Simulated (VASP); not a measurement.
# Ba2MgB2 (I4/mmm) in VASP: a series of runs

Ba2MgB2 is run at these levels: PBE; tasks: single point.

Everything below comes from runs of VASP 6.6.1. Logs are shortened: lines on timing, memory, paths and dates and some standing lists are left out, and cuts for length are marked.

**1. The cell of the first run**

It takes space group I4/mmm (No. 139, tetragonal). Conventional cell: a = 4.417 Å, b = 4.417 Å, c = 10.852 Å, α = 90.00°, β = 90.00°, γ = 90.00°. Ba (site symmetry -4m2) has 4 B at 2.67 Å and 4 Ba at 3.12 Å and 4 Mg at 3.50 Å within 3.5 Å. Mg (site symmetry 4/mmm) has 10 B at 3.35 to 4.21 Å and 8 Ba at 3.50 Å and 4 Mg at 4.42 Å within 4.5 Å. B (site symmetry 4mm) has 1 B at 2.43 Å and 4 Ba at 2.67 Å within 3.2 Å.

**2. Single point, PBE**

INCAR reads:

```
SYSTEM = Ba2MgB2
ALGO = Normal ; EDIFF = 1E-6
ENCUT = 600 ; GGA = PE
GGA_COMPAT = .False. ; ISIF = 2
ISMEAR = 0 ; LASPH = .True.
LCHARG = .False. ; LREAL = .False.
LWAVE = .False. ; NBANDS = 26
NELM = 120 ; PREC = Accurate
SIGMA = 0.1
```

KPOINTS reads:

```
k-points
0
Gamma
  6 6 6
  0 0 0
```

POSCAR reads:

```
Ba2MgB2
1.0
   -2.2085192418      2.2085192418      5.4261278003
    2.2085192418     -2.2085192418      5.4261278003
    2.2085192418      2.2085192418     -5.4261278003
Ba Mg B
2 1 2
Direct
    0.7500000000      0.2500000000      0.5000000000
    0.2500000000      0.7500000000      0.5000000000
    0.0000000000      0.0000000000      0.0000000000
    0.3880000000      0.3880000000      0.0000000000
    0.6120000000      0.6120000000      0.0000000000
```

Potentials or basis: VASP PAW PBE potentials, release 64 (Ba_sv, Mg_sv, B).

Launch:

```console
cat potpaw_PBE.64/Ba_sv/POTCAR potpaw_PBE.64/Mg_sv/POTCAR potpaw_PBE.64/B/POTCAR > POTCAR
mpirun -np 1 vasp_std > vasp.out
```

OUTCAR:

```text
SYSTEM = Ba2MgB2
   EDIFF = 1E-6
   ENCUT = 600
   GGA = PE
   ISIF = 2
   ISMEAR = 0
   LASPH = .True.
   LREAL = .False.
   NELM = 120
   PREC = Accurate

 ion  position               nearest neighbor table
   1  0.750  0.250  0.500-   4 2.67   5 2.67   4 2.67   5 2.67   2 3.12   2 3.12   2 3.12   2 3.12
                             3 3.50   3 3.50   3 3.50   3 3.50
   2  0.250  0.750  0.500-   4 2.67   5 2.67   4 2.67   5 2.67   1 3.12   1 3.12   1 3.12   1 3.12
                             3 3.50   3 3.50   3 3.50   3 3.50
   3  0.000  0.000  0.000-   1 3.50   2 3.50   1 3.50   2 3.50   1 3.50   2 3.50   1 3.50   2 3.50

   4  0.388  0.388  0.000-   1 2.67   2 2.67   2 2.67   1 2.67
   5  0.612  0.612  0.000-   2 2.67   1 2.67   1 2.67   2 2.67

  LATTYP: Found a body centered tetragonal cell.
 ALAT       =     4.4170384836
 C/A-ratio  =     2.4569076409

  Lattice vectors:

 A1 = (  -2.2085192418,   2.2085192418,   5.4261278003)
 A2 = (   2.2085192418,  -2.2085192418,   5.4261278003)
 A3 = (   2.2085192418,   2.2085192418,  -5.4261278003)

Analysis of symmetry for initial positions (statically):
=====================================================================
 Subroutine PRICEL returns:
 Original cell was already a primitive cell.

 Routine SETGRP: Setting up the symmetry group for a
 body centered tetragonal supercell.

 Subroutine GETGRP returns: Found 16 space group operations
 (whereof 16 operations were pure point group operations)
 out of a pool of 16 trial point group operations.

The static configuration has the point symmetry D_4h.

Analysis of symmetry for dynamics (positions and initial velocities):
=====================================================================
 Subroutine PRICEL returns:
 Original cell was already a primitive cell.

 Routine SETGRP: Setting up the symmetry group for a
 body centered tetragonal supercell.

 Subroutine GETGRP returns: Found 16 space group operations
 (whereof 16 operations were pure point group operations)
 out of a pool of 16 trial point group operations.

The dynamic configuration has the point symmetry D_4h.

 Subroutine INISYM returns: Found 16 space group operations
 (whereof 16 operations are pure point group operations),
 and found     1 'primitive' translations

----------------------------------------------------------------------------------------

                                     Primitive cell

  volume of cell :     105.8650

  direct lattice vectors                    reciprocal lattice vectors
    -2.208519242  2.208519242  5.426127800     0.000000000  0.226396035  0.092146742
     2.208519242 -2.208519242  5.426127800     0.226396035  0.000000000  0.092146742
     2.208519242  2.208519242 -5.426127800     0.226396035  0.226396035  0.000000000

  length of vectors
     6.260828810  6.260828810  6.260828810     0.244430331  0.244430331  0.320172343

  position of ions in fractional coordinates (direct lattice)
     0.750000000  0.250000000  0.500000000
     0.250000000  0.750000000  0.500000000
     0.000000000  0.000000000  0.000000000
     0.388000000  0.388000000  0.000000000
     0.612000000  0.612000000  0.000000000

  ion indices of the primitive-cell ions
   primitive index   ion index
                 1           1
                 2           2
                 3           3
                 4           4
                 5           5

----------------------------------------------------------------------------------------

 KPOINTS: k-points

Automatic generation of k-mesh.
 Grid dimensions read from file:
 generate k-points for:    6    6    6

 Generating k-lattice:

  Cartesian coordinates                     Fractional coordinates (reciprocal lattice)
     0.000000000  0.037732673  0.015357790     0.166666667 -0.000000000  0.000000000
     0.037732673  0.000000000  0.015357790    -0.000000000  0.166666667  0.000000000
     0.037732673  0.037732673  0.000000000     0.000000000  0.000000000  0.166666667

  Length of vectors
     0.040738389  0.040738389  0.053362057

  Shift w.r.t. Gamma in fractional coordinates (k-lattice)
     0.000000000  0.000000000  0.000000000

 Subroutine IBZKPT returns following result:
 ===========================================

 Found     30 irreducible k-points:

 Following reciprocal coordinates:
            Coordinates               Weight
  0.000000  0.000000  0.000000      1.000000
  0.166667  0.000000  0.000000      8.000000
  0.333333  0.000000 -0.000000      8.000000
  0.500000  0.000000 -0.000000      4.000000
  0.166667  0.166667 -0.000000      8.000000
  0.333333  0.166667 -0.000000     16.000000
[... 16 lines left out ...]
 -0.333333 -0.333333  0.166667      8.000000
 -0.166667 -0.333333  0.166667      8.000000
 [... further k-points ...]
   k-points           NKPTS =     30   k-points in BZ     NKDIM =     30   number of bands    NBANDS=     26
   number of dos      NEDOS =    301   number of ions     NIONS =      5
   total plane-waves  NPLWV = 125000
   dimension x,y,z NGX =    50 NGY =   50 NGZ =   50
   dimension x,y,z NGXF=   100 NGYF=  100 NGZF=  100
   ions per type =               2   1   2
   NGX,Y,Z   is equivalent  to a cutoff of  13.28, 13.28, 13.28 a.u.
   NGXF,Y,Z  is equivalent  to a cutoff of  26.55, 26.55, 26.55 a.u.
 SYSTEM =  Ba2MgB2
   PREC   = accura    normal or accurate (medium, high low for compatibility)
   ISTART =      0    job   : 0-new  1-cont  2-samecut
   ICHARG =      2    charge: 1-file 2-atom 10-const
   ISPIN  =      1    spin polarized calculation?
   LNONCOLLINEAR =      F non collinear calculations
   LSORBIT =      F    spin-orbit coupling
   LASPH  =      T    aspherical Exc in radial PAW
   ENCUT  =  600.0 eV  44.10 Ry    6.64 a.u.  12.50 12.50 12.50*2*pi/ulx,y,z
   NELM   =    120;   NELMIN=  2; NELMDL= -5     # of ELM steps
   EDIFF  = 0.1E-05   stopping-criterion for ELM
   LREAL  =      F    real-space projection
   EDIFFG = 0.1E-04   stopping-criterion for IOM
   NSW    =      0    number of steps for IOM
   IBRION =     -1    ionic relax: 0-MD 1-quasi-New 2-CG
   NFREE  =      0    steps in history (QN), initial steepest desc. (CG)
   ISIF   =      2    stress and relaxation
   ISYM   =      2    0-nonsym 1-usesym 2-fastsym
   POTIM  = 0.5000    time-step for ionic-motion
   TEBEG  =    0.0;   TEEND  =   0.0 temperature during run
   PSTRESS=    0.0 pullay stress
   NELECT =      36.0000    total number of electrons
   NUPDOWN=      -1.0000    fix difference up-down
   EMIN   =  10.00;   EMAX   =-10.00  energy-range for DOS
   EFERMI =   0.00;   METHOD = LEGACY
   ISMEAR =     0;   SIGMA  =   0.10  broadening in eV -4-tet -1-fermi 0-gaus
   EFERMI_NEDOS =   21; number of points for ismear=-14 and -15
   IALGO  =     38    algorithm
   IMIX   =      4    mixing-type and parameters
     AMIX     =   0.40;   BMIX     =  1.00
     AMIX_MAG =   1.60;   BMIX_MAG =  1.00
  volume/ion in A,a.u.               =      21.17       142.88
  Fermi-wavevector in a.u.,A,eV,Ry     =   1.142681  2.159353 17.765386  1.305719
  Thomas-Fermi vector in A             =   2.279378
   LORBIT       =      0    0 simple, 1 ext, 2 COOP (PROOUT), +10 PAW based schemes
   GGA     = PE    functional components
   LHFCALC =     F    Hartree Fock is set to
   AEXX    =    0.0000 exact exchange contribution
   IVDW    =     0    specifies the selected vdW correction
   LEPSILON=     F    determine dielectric tensor
   LRPA    =     F    only Hartree local field effects (RPA)
 non-spin polarized calculation
 Gauss-broadening in eV      SIGMA  =   0.10
  energy-cutoff  :      600.00
  volume of cell :      105.86
 maximum number of plane-waves:      3554
   NGX = 25   NGY = 25   NGZ = 25

 number of electron      35.9999997 magnetization

 Free energy of the ion-electron system (eV)
  ---------------------------------------------------
  ext. energy  EPLUGINS =         0.00000000
  ---------------------------------------------------
  free energy    TOTEN  =       -10.99450231 eV

  energy without entropy =      -10.97686842  energy(sigma->0) =      -10.98568536

 E-fermi :   3.6521     XC(G=0):  -9.7915

 val. band max:        3.6473251790   @ k =   0.3333   0.3333  -0.0000
 cond. band min:       3.6584933938   @ k =  -0.3333   0.5000   0.1667
 fundamental gap:      0.0111682148
 Fermi energy:         3.6521417906

 k-point     1 :       0.0000    0.0000    0.0000
  band No.  band energies     occupation
      1     -72.7492      2.00000
      2     -39.5334      2.00000
      3     -39.5097      2.00000
      4     -39.5097      2.00000
      5     -24.5436      2.00000
      6     -23.2036      2.00000
[... 18 lines left out ...]
     25       9.2324      0.00000
     26       9.2895      0.00000

 k-point     2 :       0.1667    0.0000    0.0000
  band No.  band energies     occupation
      1     -72.7492      2.00000
      2     -39.5334      2.00000
      3     -39.5098      2.00000
      4     -39.5097      2.00000
      5     -24.4612      2.00000
      6     -23.3014      2.00000
[... 18 lines left out ...]
     25       8.6403      0.00000
     26       9.2863      0.00000

 k-point     3 :       0.3333    0.0000   -0.0000
  band No.  band energies     occupation
      1     -72.7492      2.00000
      2     -39.5334      2.00000
      3     -39.5099      2.00000
      4     -39.5097      2.00000
      5     -24.2311      2.00000
      6     -23.5623      2.00000
[... 572 lines left out ...]
 k-point    23 :      -0.3333   -0.3333    0.1667
  band No.  band energies     occupation
      1     -72.7492      2.00000
      2     -39.5334      2.00000
      3     -39.5098      2.00000
      4     -39.5098      2.00000
      5     -24.3853      2.00000
      6     -23.3821      2.00000
[... 18 lines left out ...]
     25       7.9609      0.00000
     26       9.2534      0.00000

 k-point    24 :      -0.1667   -0.3333    0.1667
  band No.  band energies     occupation
      1     -72.7492      2.00000
      2     -39.5334      2.00000
      3     -39.5098      2.00000
      4     -39.5097      2.00000
      5     -24.4602      2.00000
      6     -23.3019      2.00000
[... 18 lines left out ...]
     25       8.2503      0.00000
     26       8.9128      0.00000

 [... further k-points ...]

------------------------ aborting loop because EDIFF is reached ----------------------------------------

  FORCE on cell =-STRESS in cart. coord.  units (eV):
  Direction    XX          YY          ZZ          XY          YZ          ZX
  --------------------------------------------------------------------------------------
  -------------------------------------------------------------------------------------
  Total       12.9883340     12.9883340      3.3422961      0.0000000      0.0000000      0.0000000
  in kB      196.5674689    196.5674689     50.5828292      0.0000000      0.0000000      0.0000000
  external PRESSURE =     147.9059223 kB  Pullay stress =       0.0000000 kB

 VOLUME and BASIS-vectors are now :
 -----------------------------------------------------------------------------
  energy-cutoff  :      600.00
  volume of cell :      105.86
      direct lattice vectors                 reciprocal lattice vectors
    -2.208519242  2.208519242  5.426127800     0.000000000  0.226396035  0.092146742
     2.208519242 -2.208519242  5.426127800     0.226396035  0.000000000  0.092146742
     2.208519242  2.208519242 -5.426127800     0.226396035  0.226396035  0.000000000

 POSITION                                       TOTAL-FORCE (eV/Angst)
 -----------------------------------------------------------------------------------
     -0.00000      2.20852      2.71306        -0.000000     -0.000000      0.000000
      2.20852     -0.00000      2.71306        -0.000000     -0.000000      0.000000
      0.00000      0.00000      0.00000        -0.000000     -0.000000      0.000000
      0.00000      0.00000      4.21068         0.000000      0.000000      4.149715
      0.00000      0.00000      6.64158        -0.000000     -0.000000     -4.149715
 -----------------------------------------------------------------------------------
    total drift:                               -0.000000     -0.000000      0.000000

  FREE ENERGIE OF THE ION-ELECTRON SYSTEM (eV)
  ---------------------------------------------------
  free  energy   TOTEN  =       -10.9945023083 eV

  energy  without entropy=      -10.9768684177  energy(sigma->0) =      -10.98568536
```

It took 4.8 min on 1 thread of AMD EPYC, shared host; peak memory 0.38 GiB.

Results:

* Free energy: -10.9945 eV
* Pressure: 14.8 GPa
* Largest force: 4.150 eV/Å
* Band gap on the k mesh: zero (bands 18 and 19 overlap by 0.75 eV)

Forces on the atoms (eV/Å):
```
Ba   0.000  0.000  0.000
Ba   0.000  0.000  0.000
Mg   0.000  0.000  0.000
B    0.000  0.000  4.150
B    0.000  0.000 -4.150
```

Caveat: the cutoff is under 1.25 times the usual one of these potentials, so pressure, stress and relaxed cells hold a basis-set (Pulay) error; the cell stands under pressure; spin-orbit coupling is left out, which moves the levels of the heavy elements; forces of over 1 eV/Å act on the atoms, so gaps and moduli don't describe the material at rest.

**3. Single point, PBE**

Edit INCAR of step 2 so:

```diff
@@ -2,3 +2,3 @@
 ALGO = Normal ; EDIFF = 1E-6
-ENCUT = 600 ; GGA = PE
+ENCUT = 750 ; GGA = PE
 GGA_COMPAT = .False. ; ISIF = 2
```

KPOINTS is that of step 2.

POSCAR is that of step 2.

Potentials or basis: VASP PAW PBE potentials, release 64 (Ba_sv, Mg_sv, B).

Launch:

```console
cat potpaw_PBE.64/Ba_sv/POTCAR potpaw_PBE.64/Mg_sv/POTCAR potpaw_PBE.64/B/POTCAR > POTCAR
mpirun -np 1 vasp_std > vasp.out
```

OUTCAR:

```text
SYSTEM = Ba2MgB2
   EDIFF = 1E-6
   ENCUT = 750
   GGA = PE
   ISIF = 2
   ISMEAR = 0
   LASPH = .True.
   LREAL = .False.
   NELM = 120
   PREC = Accurate

 ion  position               nearest neighbor table
   1  0.750  0.250  0.500-   4 2.67   5 2.67   4 2.67   5 2.67   2 3.12   2 3.12   2 3.12   2 3.12
                             3 3.50   3 3.50   3 3.50   3 3.50
   2  0.250  0.750  0.500-   4 2.67   5 2.67   4 2.67   5 2.67   1 3.12   1 3.12   1 3.12   1 3.12
                             3 3.50   3 3.50   3 3.50   3 3.50
   3  0.000  0.000  0.000-   1 3.50   2 3.50   1 3.50   2 3.50   1 3.50   2 3.50   1 3.50   2 3.50

   4  0.388  0.388  0.000-   1 2.67   2 2.67   2 2.67   1 2.67
[... 902 lines left out ...]
  -------------------------------------------------------------------------------------
  Total       12.9462823     12.9462823      3.2721414      0.0000000     -0.0000000      0.0000000
  in kB      195.9310515    195.9310515     49.5210972      0.0000000     -0.0000000      0.0000000
  external PRESSURE =     147.1277334 kB  Pullay stress =       0.0000000 kB

 VOLUME and BASIS-vectors are now :
 -----------------------------------------------------------------------------
  energy-cutoff  :      750.00
  volume of cell :      105.86
      direct lattice vectors                 reciprocal lattice vectors
    -2.208519242  2.208519242  5.426127800     0.000000000  0.226396035  0.092146742
     2.208519242 -2.208519242  5.426127800     0.226396035  0.000000000  0.092146742
     2.208519242  2.208519242 -5.426127800     0.226396035  0.226396035  0.000000000

 POSITION                                       TOTAL-FORCE (eV/Angst)
 -----------------------------------------------------------------------------------
     -0.00000      2.20852      2.71306        -0.000000     -0.000000     -0.000000
      2.20852     -0.00000      2.71306        -0.000000     -0.000000     -0.000000
      0.00000      0.00000      0.00000        -0.000000     -0.000000      0.000000
      0.00000      0.00000      4.21068        -0.000000     -0.000000      4.149570
      0.00000      0.00000      6.64158         0.000000      0.000000     -4.149570
 -----------------------------------------------------------------------------------
    total drift:                               -0.000000     -0.000000      0.000000

  FREE ENERGIE OF THE ION-ELECTRON SYSTEM (eV)
  ---------------------------------------------------
  free  energy   TOTEN  =       -10.9845314500 eV

  energy  without entropy=      -10.9669204800  energy(sigma->0) =      -10.97572596
```

stdout:

```text
POSCAR found type information on POSCAR BaMgB
 POSCAR found :  3 types and       5 ions
 scaLAPACK will be used
 LDA part: xc-table for (Slater+PW92), standard interpolation
 POSCAR, INCAR and KPOINTS ok, starting setup
 FFT: planning ... GRIDC
 FFT: planning ... GRID_SOFT
 FFT: planning ... GRID
 WAVECAR not read
 entering main loop
```

Run time: 2.8 min. Hardware: 1 thread of Intel Xeon Platinum 8559C (Emerald Rapids), shared host; peak memory 0.48 GiB.

What came out:

```yaml
Free_energy: -10.9845 eV
Pressure: 14.7 GPa
Largest_force: 4.150 eV/Å
Band_gap_on_the_k_mesh: zero (bands 18 and 19 overlap by 0.75 eV)
```

Forces on the atoms (eV/Å):
```
Ba   0.000  0.000  0.000
Ba   0.000  0.000  0.000
Mg   0.000  0.000  0.000
B    0.000  0.000  4.150
B    0.000  0.000 -4.150
```

Levels at points of the mesh, in eV from the Fermi level:
```tsv
k point	band 16	band 17	band 18	band 19	band 20	band 21
(0.00, 0.00, 0.00)	-2.11	-2.11	-0.49	-0.01	0.06	1.86
(0.50, 0.00, 0.00)	-1.28	-0.73	0.08	0.13	0.44	1.86
(0.50, 0.50, 0.00)	-1.90	-0.56	-0.32	0.39	1.09	1.47
(0.50, 0.50, 0.50)	-1.16	-1.16	0.11	0.18	0.18	0.19
```

Caveat: the cell stands under pressure; spin-orbit coupling is left out, which moves the levels of the heavy elements; forces of over 1 eV/Å act on the atoms, so gaps and moduli don't describe the material at rest.

The «fundamental gap» in VASP's log is the distance between the sampled levels on either side of the Fermi energy, which even a metal has on a finite mesh.

A closer look at the VASP input:

There is a fault in the input of one of the VASP runs behind these results (Ba2MgB2, PBE, 6×6×6 mesh, Ba_sv Mg_sv). ENCUT = 600 eV leaves little margin over the default cutoff (ENMAX) of the Mg_sv potential. An incomplete basis shows most in the stress, where it acts as a false pressure (Pulay stress), and so also in a relaxed cell. The usual choice for stresses is about 1.3 times the largest ENMAX.

So the calculation was run again with this line in the INCAR, and nothing else changed:

```
ENCUT = 650
```

|  | first run | second run |
| --- | --- | --- |
| pressure (GPa) | 14.79 | 14.73 |
| largest force on an atom (eV/Å) | 4.150 | 4.150 |

Here the values hardly move, which could only be known by checking.

Both runs used VASP 6.6.1, the later one in a build with local bug fixes that don't change this comparison. The second took 101 s on one core of an Intel Xeon 6975P-C, on a shared host.
